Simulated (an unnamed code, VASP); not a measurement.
# Cross-check of WSe2 between VASP and the unnamed code, part 2 of 2

One calculation is typed for both programs; each brings its own data sets. How far apart do they land? The cell is taken from a series of runs on this material, whose earlier steps may have relaxed, scaled, displaced or heated it; both programs get it as it stands. Other levels of theory on this material are compared in a session of their own.

VASP 6.6.1 and the unnamed code.

So far: The structure; VASP: zone-centre phonons, PBEsol with D3(BJ).

### 3. The unnamed code: zone-centre phonons, PBEsol with D3(BJ)

Level of this step: the unnamed code beside VASP: Kohn-Sham DFT, plane waves, PBEsol with D3(BJ) (unnamed code).

The unnamed code runs on its PAW soft_1 files.

The same cell, functional and mesh now go to the unnamed code, which takes its cutoff from its data sets.

input.yaml

```yaml
crystal:
  lattice:
    - [3.2403372902, 0.0, 0.0]
    - [-1.6201686451, 2.8062144101, 0.0]
    - [0.0, 0.0, 30.480036]
  atoms:
    - { symbol: W, position: [0.3333333333, 0.6666666667, 0.3172568431] }
    - { symbol: Se, position: [0.6666666667, 0.3333333333, 0.262115382] }
    - { symbol: Se, position: [0.6666666667, 0.3333333333, 0.3723983043] }
  periodic: [true, true, false]
kpoints:
  mp_grid: { grid: [9, 9, 1] }
hamiltonian:
  xc: pbesol
  dispersion: d3bj
  pseudopotentials: { kind: paw, paw: { folder: soft_1 }, xc_functional: pbe }
scf:
  occupations: { method: fixed }
output:
  eigenvalues: true
phonons:
  method: dfpt
```

The run is started by

```bash
$ dft run input.yaml --threads 8 --pin off --max-ram 20480MiB --backend cpu --events-out ev --progress --plain --runs-dir out
```

Numbers of over 12 decimals in the logs are rounded to 6 here.

The program printed:

```text
Warning: crystal.symmetry: narrowed to the stabiliser of the run's FFT grids — unitary ops 12 → 6. A phonons.method: dfpt run fills in the rows of the dynamical matrix that it does not solve by its symmetry operations, which is exact only for operations that map its FFT grids onto themselves: filled in by any other, the frequencies could depend on the order in which like atoms are typed, or, by more than the grids' own error, on where the crystal sits among the grids' points. Excluded: 6 operations. The run can therefore solve more perturbations, solve them on more k-points, or both, and cost more. [rest of the remark cut]
Engine: dft, aarch64-unknown-linux-gnu
Pseudopotentials: kind: paw
Pseudopotential: W, paw, valence charge 14, recommended cutoff 420 eV (normal), soft_1/W.paw
Pseudopotential: Se, paw, valence charge 16, recommended cutoff 420 eV (normal), soft_1/Se.paw
Functional definition: PBEsol
  exchange = pbesol_x
  correlation = pbesol_c
Crystal: 3 atoms, lattice volume = 277.157 Å³
Basis set: ecut = 420 eV, 5525 PW (Γ), exchange–correlation on 48×48×432 points (8 copies of the dense FFT grid, shifted against one another)
Bands: 28, of which v1, the nominal top of the filled ones, is band 23 counted from 1 (22 counted from 0)
Symmetry: 12 space group operations
k-points: 25 of 81 (irreducible under 2 space group operations, time reversal used)
Non-local potential: W, projectors of the file, l = 0: 3, l = 1: 2, l = 2: 2, l = 3: 1
Non-local potential: Se, projectors of the file, l = 0: 2, l = 1: 2, l = 2: 3, l = 3: 1
PAW form: soft (Blöchl's): semilocal exchange-correlation on the pseudo side does not see the compensation charge
PAW frozen core: W, regenerated for the run's functional, and the local potential with it (the file was generated under x = pbe(κ = 0.804, μ = 0.219515), c = pbe(β = 0.066725))
PAW frozen core: Se, regenerated for the run's functional, and the local potential with it (the file was generated under x = pbe(κ = 0.804, μ = 0.219515), c = pbe(β = 0.066725))
PAW one-centre angular grid: W, 590 points (default); XC on 64 Gauss nodes
PAW one-centre angular grid: Se, 590 points (default); XC on 64 Gauss nodes
Initial density: superposition of atomic densities (neutral atoms: chi_scale 0, normalization atom)
Initial wavefunctions: pseudopotential atomic-orbital guess
Functional: x = pbesol(κ = 0.804, μ = 0.123457), c = pbesol(β = 0.046)
iter 1 solved again at ethr=2.96e-3 eV; its pass at ethr=3.10e-3 eV (dr2=1.36e0 eV) is discarded
SCF iter   1: F=—  HF=-21109.012266 eV  |F-HF|=—  |Δ(HF+E_count)|=         —  Δρ=1.59e-2  dr2=1.35e0  ethr=2.96e-3  ⟨swp⟩=1.8  Hψ=4343  notcnv=0  defer=55
preconditioner: auto → Resta (q_TF=auto, 2.023 Å⁻¹)  ε∞=2.1  [insulator: Δε(μ)=1.712 eV  Ē_g=9.232 eV  n_scr=18 (ndim 8)  ℏωp=9.5 eV  f_vac=0.761  ε∞_Penn≈2.1  vacuum switching on, ρ_ref=6.2e-3 e/Å³]
SCF iter   2: F=—  HF=-21108.693294 eV  |F-HF|=—  |Δ(HF+E_count)|=   3.19e-1  Δρ=9.52e-3  dr2=3.15e-1  ethr=2.94e-3  ⟨swp⟩=3.4  Hψ=1198  notcnv=0  defer=65
SCF iter   3: F=—  HF=-21108.671401 eV  |F-HF|=—  |Δ(HF+E_count)|=   2.19e-2  Δρ=5.67e-3  dr2=3.05e-1  ethr=6.86e-4  ⟨swp⟩=4.1  Hψ=1534  notcnv=0  defer=75
SCF iter   4: F=—  HF=-21108.626075 eV  |F-HF|=—  |Δ(HF+E_count)|=   4.53e-2  Δρ=1.72e-3  dr2=6.46e-3  ethr=6.64e-4  ⟨swp⟩=3.0  Hψ=986  notcnv=0  defer=72
SCF iter   5: F=—  HF=-21108.626079 eV  |F-HF|=—  |Δ(HF+E_count)|=   4.64e-6  Δρ=2.92e-4  dr2=1.56e-4  ethr=1.40e-5  ⟨swp⟩=3.8  Hψ=1607  notcnv=0  defer=74
SCF iter   6: F=—  HF=-21108.626202 eV  |F-HF|=—  |Δ(HF+E_count)|=   1.22e-4  Δρ=9.82e-5  dr2=1.70e-5  ethr=3.38e-7  ⟨swp⟩=3.3  Hψ=1492  notcnv=0  defer=75
SCF iter   7: F=—  HF=-21108.626203 eV  |F-HF|=—  |Δ(HF+E_count)|=   1.19e-6  Δρ=2.19e-5  dr2=1.25e-6  ethr=3.70e-8  ⟨swp⟩=3.5  Hψ=1486  notcnv=0  defer=73
SCF iter   8: F=—  HF=-21108.626198 eV  |F-HF|=—  |Δ(HF+E_count)|=   5.24e-6  Δρ=9.44e-6  dr2=1.82e-7  ethr=2.71e-9  ⟨swp⟩=3.8  Hψ=1605  notcnv=0  defer=73
SCF iter   9: F=—  HF=-21108.626198 eV  |F-HF|=—  |Δ(HF+E_count)|=   1.16e-7  Δρ=1.34e-6  dr2=6.92e-9  ethr=3.96e-10  ⟨swp⟩=3.5  Hψ=1489  notcnv=0  defer=72
SCF iter  10: F=—  HF=-21108.626198 eV  |F-HF|=—  |Δ(HF+E_count)|=   1.20e-8  Δρ=2.17e-7  dr2=1.58e-10  ethr=1.50e-11  ⟨swp⟩=4.0  Hψ=1618  notcnv=0  defer=72
SCF iter  11: F=-21108.626198 eV  HF=-21108.626198 eV  |F-HF|=3.64e-12  |Δ(HF+E_count)|=   2.54e-9  Δρ=3.88e-8  dr2=9.06e-12  ethr=1.00e-12  ⟨swp⟩=25.3  Hψ=7002  notcnv=0
SCF 1 converged in 11 iterations: F = -21108.626198 eV  dr2 = 9.06e-12
  greatest PAW one-centre occupation: 1.000 electrons in one spin orbital (limit 2), on the Se atom at site 2 (counted from 0), in its partial waves of l = 2
DFPT response loops at Γ: preconditioner auto → none (the input reference at scf.mixing.eps_inf says where Resta's filter doesn't serve); β = 0.50; Broyden in place of MSR1
SCF converged after 11 iterations
Free energy (F): -21108.626198 eV
Harris-Foulkes:  -21108.626198 eV  (|F-HF|=3.64e-12)
Internal energy: -21108.626198 eV  (E = F + TS)
E sigma→0 (E₀):  -21108.626198 eV
Fermi energy:    -5.107170 eV
--- Per-component energies (eV) ---
  E_band       = -1658.409185
  E_kinetic    = 646.459611
  E_local      = -130130.455546  (includes V_loc(G=0)·N_el)
  E_nonlocal   = -727.982284
  E_hartree    = 64754.692822
  E_xc         = -436.332813
  E_vxc        = -413.477825  (∫ρ·V_xc dr)
  E_paw        = -12623.633580  (= ΣΔE_a)
  E_vpaw       = -542.337433  (= ΣTr[D̂ρ^β])
  E_aug_tail   = -0.000590  (compensation charges beyond the density's cutoff)
  E_ewald      = 57407.262938
  E_disp       = -0.875517  (pairwise vdW)
  E_core_change = 2.238761  (= ΣΔE_core)
  E_smearing   = -0.000000  (= −TS)
  E_closure    = 0.000000  (closes the sum)
  Σ components = -21108.626198   (vs F -21108.626198, Δ=0.00e0)
--- Band table (eV; the first three rows and the last of 25) ---
  k-point 0: bands = [... 19 lower, -7.3981, -6.2093, -6.2093, -5.6284, -1.9598 (-1.9598°), -1.9598 (-1.9598°), -1.7883, -1.7883, ... 1 higher]
  k-point 1: bands = [... 19 lower, -7.2047, -6.5292, -6.2466, -5.6661, -2.5515, -2.3420, -2.0366, -1.6441, ... 1 higher]
  k-point 2: bands = [... 19 lower, -7.1702, -6.7100, -6.6990, -6.0107, -3.1865, -2.4774, -2.3282, -1.0761, ... 1 higher]
  k-point 24: bands = [... 19 lower, -8.6829, -7.9288, -6.8426, -5.7491, -3.2102, -2.1782, -2.1757, -0.4843, ... 1 higher]
  ° read free of the cell's end (the report's vacuum.weakly_bound_levels)
--- Phonons (Γ-DFPT): 6 representative perturbations + reference, on 25 of 81 k-points (Σ response iterations 30) ---
  ASR residual: 1.078e-4 → 0.000e0 eV/Å²; symmetrization residual: 6.355e-5 eV/Å²
  The last average, over the group as it would stand without the narrowing to the FFT grids, took up to 1.442e-5 eV/Å² of the zone centre's force constants
  pairwise dispersion correction: d3bj (s6 = 1.0, s8 = 2.9491, a1 = 0.4466, a2_bohr = 6.1742), with the weights of each atom's references fixed at the reference crystal's, and the forces and stress that the weights' published response gives there kept as a pressure on the atom's counted neighbours (hamiltonian.dispersion)
  ASR residual per site (eV/Å²): 1.08e-4 3.07e-5 1.08e-5
  Γ frequencies (cm⁻¹): 0.00 0.00 0.00 175.10 175.10 249.62 249.62 250.14 312.31
  non-analytic LO–TO correction: not included (Born effective charges unavailable; polar crystals: no LO–TO splitting at Γ)
```

Run time: 29 s. Hardware: 8 threads of Arm Neoverse V1, shared host; peak memory 1.2 GiB.

In the SCF lines HF is the Harris–Foulkes energy and dr2 the Hartree energy of the density residual, in eV; the loop may stop once dr2 is under the threshold and the program's other checks hold. Hψ counts applications of the Hamiltonian.

### 4. Comparison

Known differences besides the potentials themselves: fixed occupations in the unnamed code, narrow Gaussian smearing in VASP; the unnamed code cuts the interaction across the vacuum, VASP repeats the sheet with a dipole correction (LDIPOL); the data sets hold 46 valence electrons in the unnamed code (on its PAW soft_1 files) and 18 in VASP; the cutoff is 420 eV in the unnamed code and 600 eV in VASP; the unnamed code makes its cores anew for this functional, VASP keeps those of its PBE data sets; the unnamed code takes the dispersion share of the force constants at frozen C6 weights, VASP differentiates the full forces; VASP uses finite displacements, the unnamed code perturbation theory. Total energies have different zeros and are not compared.

Compared:

```tsv
quantity	unnamed code	VASP	difference
optical mode 1 to 2 (cm⁻¹)	175.1	175.7	-0.34 %
optical mode 3 to 4 (cm⁻¹)	249.6	250.3	-0.28 %
optical mode 5 (cm⁻¹)	250.1	252.7	-1.03 %
optical mode 6 (cm⁻¹)	312.3	313.1	-0.27 %
```

Modes are paired by rising frequency, not by their patterns, so a pair may set unlike modes beside each other; they are those without the splitting of longitudinal modes. Where the cell holds vacuum, a pressure given here is an average over it and none of the material.

### 5. What came out

```
r.m.s. difference of the optical zone-centre modes, each program's sorted by frequency (zone-centre phonons, PBEsol with D3(BJ)) : 1.2 cm⁻¹
difference in optical mode 5 (zone-centre phonons, PBEsol with D3(BJ))                                                           : -1.0 %
```

In words: The r.m.s. difference of the optical zone-centre modes, each program's sorted by frequency is 1.2 cm⁻¹ (zone-centre phonons, PBEsol with D3(BJ)). The data sets hold unlike numbers of valence electrons (46 in the unnamed code and 18 in VASP), so part of the differences may come from the potentials. Among the rows given in per cent, the largest difference of the zone-centre phonons, PBEsol with D3(BJ) pair is in optical mode 5, -1.0 %. 9 further pairs of this series are not shown here. How closely two codes agree says nothing of how well the functional describes the real material.

[Lines on the potential files, build, host, timing and source positions are cut from VASP's logs without a mark.]

[Logs are printed without paths, hosts, clocks, repeated set-up lines and the standing remarks that a program may print on its own settings, such as how far it seeks lower states.]

[Hosts, paths, dates, database ids (printed as entryN), source tags and the programs' standing remarks are cut or masked in the printed files.]

[VASP runs that did not converge can be left out without a line of their own.]
